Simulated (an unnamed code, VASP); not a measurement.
## SiSe2 in two plane-wave programs

One calculation is typed for both programs; each brings its own data sets. How far apart do they land? The cell is taken from a series of runs on this material, whose earlier steps may have relaxed, scaled, displaced or heated it; both programs get it as it stands.

Calculated with the unnamed code; plane waves, with VASP 6.6.1 beside it; PBE.

### 1. The starting structure

The cell holds 3 atoms: 1 Si and 2 Se. Its edges and angles: a = 3.505 Å, b = 3.453 Å, c = 30.460 Å, α = 90.0°, β = 90.0°, γ = 120.5°. Vacuum lies along c.

### 2. The unnamed code: zone-centre phonons, PBE

The unnamed code runs on its PAW soft_1 files.

Second derivatives magnify differences that forces hide, and they need a tight electronic threshold.

File input.yaml:

```yaml
crystal:
  lattice:
    - [3.5046319766, 0.0, 0.0]
    - [-1.7523159883, 2.9755885516, 0.0]
    - [0.0, 0.0, 30.46]
  atoms:
    - { symbol: Si, position: [0.3332352758, 0.6664705515, 0.3282994091] }
    - { symbol: Se, position: [0.6667156954, 0.3334313909, 0.3804916074] }
    - { symbol: Se, position: [0.6667156954, 0.3334313909, 0.2761072108] }
  periodic: [true, true, false]
kpoints:
  mp_grid: { grid: [15, 15, 1] }
hamiltonian:
  xc: pbe
  pseudopotentials: { kind: paw, paw: { folder: soft_1 } }
scf:
  occupations: { method: methfessel_paxton, width: 0.2 }
output:
  eigenvalues: true
phonons:
  method: dfpt
```

The run is started by

```
$ dft run input.yaml --threads 4 --pin off --max-ram 16384MiB --backend cpu --events-out ev --progress --plain --runs-dir out
```

Numbers of over 12 decimals in the logs are rounded to 6 here.

The program printed:

```text
Warning: crystal.symmetry: narrowed to the stabiliser of the run's FFT grids — unitary ops 4 → 2. A phonons.method: dfpt run fills in the rows of the dynamical matrix that it does not solve by its symmetry operations, which is exact only for operations that map its FFT grids onto themselves: filled in by any other, the frequencies could depend on the order in which like atoms are typed, or, by more than the grids' own error, on where the crystal sits among the grids' points. Excluded: 2 operations. The run can therefore solve more perturbations, solve them on more k-points, or both, and cost more. [rest of the remark cut]
Engine: dft, aarch64-unknown-linux-gnu
Pseudopotentials: kind: paw
Pseudopotential: Si, paw, valence charge 4, recommended cutoff 420 eV (normal), soft_1/Si.paw
Pseudopotential: Se, paw, valence charge 16, recommended cutoff 420 eV (normal), soft_1/Se.paw
Functional definition: PBE
  parameter kappa = 0.804
  parameter beta = 0.066725
  exchange = pbe_x(kappa = kappa, mu = beta*pi^2/3)
  correlation = pbe_c(beta = beta)
Crystal: 3 atoms, lattice volume = 317.647 Å³
Basis set: ecut = 420 eV, 6177 PW (Γ), exchange–correlation on 48×48×432 points (8 copies of the dense FFT grid, shifted against one another)
Bands: 22, of which v1, the nominal top of the filled ones, is band 18 counted from 1 (17 counted from 0)
Symmetry: 4 space group operations
k-points: 64 of 225 (irreducible under 2 space group operations, time reversal used)
Non-local potential: Si, projectors of the file, l = 0: 2, l = 1: 2, l = 2: 1
Non-local potential: Se, projectors of the file, l = 0: 2, l = 1: 2, l = 2: 3, l = 3: 1
PAW form: soft (Blöchl's): semilocal exchange-correlation on the pseudo side does not see the compensation charge
PAW one-centre angular grid: Si, 110 points (default); XC on 64 Gauss nodes
PAW one-centre angular grid: Se, 590 points (default); XC on 64 Gauss nodes
Initial density: superposition of atomic densities (neutral atoms: chi_scale 0, normalization atom)
Initial wavefunctions: pseudopotential atomic-orbital guess
Functional: x = pbe(κ = 0.804, μ = 0.219515), c = pbe(β = 0.066725)
iter 1 solved again at ethr=1.88e-3 eV; its pass at ethr=3.10e-3 eV (dr2=6.77e-1 eV) is discarded
SCF iter   1: F=—  HF=-11573.922628 eV  |F-HF|=—  |Δ(HF+E_count)|=         —  Δρ=1.40e-2  dr2=6.83e-1  ethr=1.88e-3  ⟨swp⟩=1.2  Hψ=11757  notcnv=0
preconditioner: auto → LDOS  [metal: Δε(μ)=0.011 eV  Ē_g=9.351 eV  σ=0.200 eV  W_gap=0.05  n_scr=18 (ndim 8)  ℏωp=8.3 eV  f_vac=0.763  D(μ)=1.16/eV (n_scr^D=6)  β→1.0]
SCF iter   2: F=—  HF=-11573.782428 eV  |F-HF|=—  |Δ(HF+E_count)|=   1.40e-1  S|Δr|=    0.00e0  Δρ=4.12e-3  dr2=8.77e-2  ethr=1.88e-3  ⟨swp⟩=3.2  Hψ=2844  notcnv=0
SCF iter   3: F=—  HF=-11573.763403 eV  |F-HF|=—  |Δ(HF+E_count)|=   1.90e-2  S|Δr|=    0.00e0  Δρ=1.59e-3  dr2=2.14e-2  ethr=2.43e-4  ⟨swp⟩=4.0  Hψ=3956  notcnv=0
SCF iter   4: F=—  HF=-11573.757157 eV  |F-HF|=—  |Δ(HF+E_count)|=   6.25e-3  S|Δr|=    0.00e0  Δρ=3.63e-4  dr2=7.90e-4  ethr=5.94e-5  ⟨swp⟩=3.5  Hψ=2464  notcnv=0
SCF iter   5: F=—  HF=-11573.757039 eV  |F-HF|=—  |Δ(HF+E_count)|=   1.17e-4  S|Δr|=    0.00e0  Δρ=7.45e-5  dr2=3.43e-5  ethr=2.19e-6  ⟨swp⟩=2.7  Hψ=2837  notcnv=0
SCF iter   6: F=—  HF=-11573.757035 eV  |F-HF|=—  |Δ(HF+E_count)|=   4.34e-6  S|Δr|=    0.00e0  Δρ=3.35e-5  dr2=4.25e-6  ethr=9.54e-8  ⟨swp⟩=3.0  Hψ=3024  notcnv=0
SCF iter   7: F=—  HF=-11573.757037 eV  |F-HF|=—  |Δ(HF+E_count)|=   1.56e-6  S|Δr|=    0.00e0  Δρ=5.99e-6  dr2=1.07e-7  ethr=1.18e-8  ⟨swp⟩=3.7  Hψ=3052  notcnv=0
SCF iter   8: F=—  HF=-11573.757071 eV  |F-HF|=—  |Δ(HF+E_count)|=   3.45e-5  S|Δr|=    0.00e0  Δρ=1.41e-6  dr2=6.61e-9  ethr=2.97e-10  ⟨swp⟩=2.9  Hψ=2889  notcnv=0
SCF iter   9: F=—  HF=-11573.757071 eV  |F-HF|=—  |Δ(HF+E_count)|=   2.99e-8  S|Δr|=    0.00e0  Δρ=2.07e-7  dr2=1.82e-10  ethr=1.84e-11  ⟨swp⟩=3.1  Hψ=3114  notcnv=0
SCF iter  10: F=—  HF=-11573.757071 eV  |F-HF|=—  |Δ(HF+E_count)|=  9.26e-10  S|Δr|=    0.00e0  Δρ=7.92e-8  dr2=2.53e-11  ethr=1.00e-12  ⟨swp⟩=3.3  Hψ=2468  notcnv=0
SCF iter  11: F=-11573.757071 eV  HF=-11573.757071 eV  |F-HF|=2.18e-11  |Δ(HF+E_count)|=  2.55e-10  S|Δr|=    0.00e0  Δρ=1.67e-8  dr2=7.99e-13  ethr=1.00e-12  ⟨swp⟩=13.8  Hψ=10382  notcnv=0
SCF 1 converged in 11 iterations: F = -11573.757071 eV  dr2 = 7.99e-13
  greatest PAW one-centre occupation: 1.000 electrons in one spin orbital (limit 2), on the Se atom at site 2 (counted from 0), in its partial waves of l = 2
DFPT response loops at Γ: preconditioner auto → none (partly filled bands, converged f_vac=0.766); β = 0.50; Broyden in place of MSR1
SCF converged after 11 iterations
Stability not checked: this state was not tested for a lower state beside it, because cold or Methfessel-Paxton smearing, or corrected tetrahedra, fill the levels in a way that the test cannot read (fill_not_monotonic; see scf.lower_state_search)
Free energy (F): -11573.757071 eV
Harris-Foulkes:  -11573.757071 eV  (|F-HF|=2.18e-11)
Internal energy: -11573.755532 eV  (E = F + TS)
E sigma→0 (E₀):  -11573.756686 eV
Entropy (-TS):   -0.001539 eV (-0.513 meV/atom)
Fermi energy:    -5.282434 eV
Step filling:    the computed levels leave a gap of 0.0105 eV = 0.1 smearing widths at the electron count; against every level under it full and every level over it empty, smearing changes F+E_penalty+E_count by -0.522 meV and its σ→0 estimate by -0.137 meV
--- Per-component energies (eV) ---
  E_band       = -1238.009283
  E_kinetic    = 261.803956
  E_local      = -70742.845517  (includes V_loc(G=0)·N_el)
  E_nonlocal   = -687.589211
  E_hartree    = 35268.211015
  E_xc         = -226.016839
  E_vxc        = -227.725600  (∫ρ·V_xc dr)
  E_paw        = -4771.386909  (= ΣΔE_a)
  E_vpaw       = -378.074221  (= ΣTr[D̂ρ^β])
  E_aug_tail   = -0.000756  (compensation charges beyond the density's cutoff)
  E_ewald      = 29324.068729
  E_smearing   = -0.001539  (= −TS)
  E_closure    = 0.000000  (closes the sum)
  Σ components = -11573.757071   (vs F -11573.757071, Δ=0.00e0)
--- Band table (eV; the first three rows and the last of 64) ---
  k-point 0: bands = [... 14 lower, -6.3838, -6.2549, -4.9809, -4.8669, -4.2816, -1.9917 (-1.9917°), -1.7628, -1.2775]
  k-point 1: bands = [... 14 lower, -6.8619, -6.5170, -5.2790, -5.0606, -3.8900, -1.9093 (-1.9093°), -1.8230, -0.9999]
  k-point 2: bands = [... 14 lower, -7.5819, -6.8456, -6.1438, -5.2723, -3.6172, -2.0378, -1.4223, -0.5514]
  k-point 63: bands = [... 14 lower, -9.7680, -9.5705, -7.5057, -6.1002, -4.3135, -2.3543, -0.5425, -0.0371]
  ° read free of the cell's end (the report's vacuum.weakly_bound_levels)
--- Phonons (Γ-DFPT): 9 representative perturbations + reference, on 64 of 225 k-points (Σ response iterations 37) ---
  ASR residual: 1.431e-5 → 0.000e0 eV/Å²; symmetrization residual: 2.152e-6 eV/Å²
  The last average, over the group as it would stand without the narrowing to the FFT grids, took up to 2.394e-6 eV/Å² of the zone centre's force constants
  ASR residual per site (eV/Å²): 1.43e-5 4.81e-6 5.34e-6
  Γ frequencies (cm⁻¹): -114.39 -110.80 0.00 0.00 0.00 186.58 200.36 220.78 356.04
  non-analytic LO–TO correction: not included (Born effective charges unavailable; polar crystals: no LO–TO splitting at Γ)
```

Wall time 2.1 min (4 threads of Arm Neoverse V1, shared host); peak memory 1.7 GiB.

[end of part 1 of 2]

[Lines on the potential files, build, host, timing and source positions are cut from VASP's logs without a mark.]

[Logs are printed without paths, hosts, clocks, repeated set-up lines and the standing remarks that a program may print on its own settings, such as how far it seeks lower states.]

[Hosts, paths, dates, database ids (printed as entryN), source tags and the programs' standing remarks are cut or masked in the printed files.]

[VASP runs that did not converge can be left out without a line of their own.]
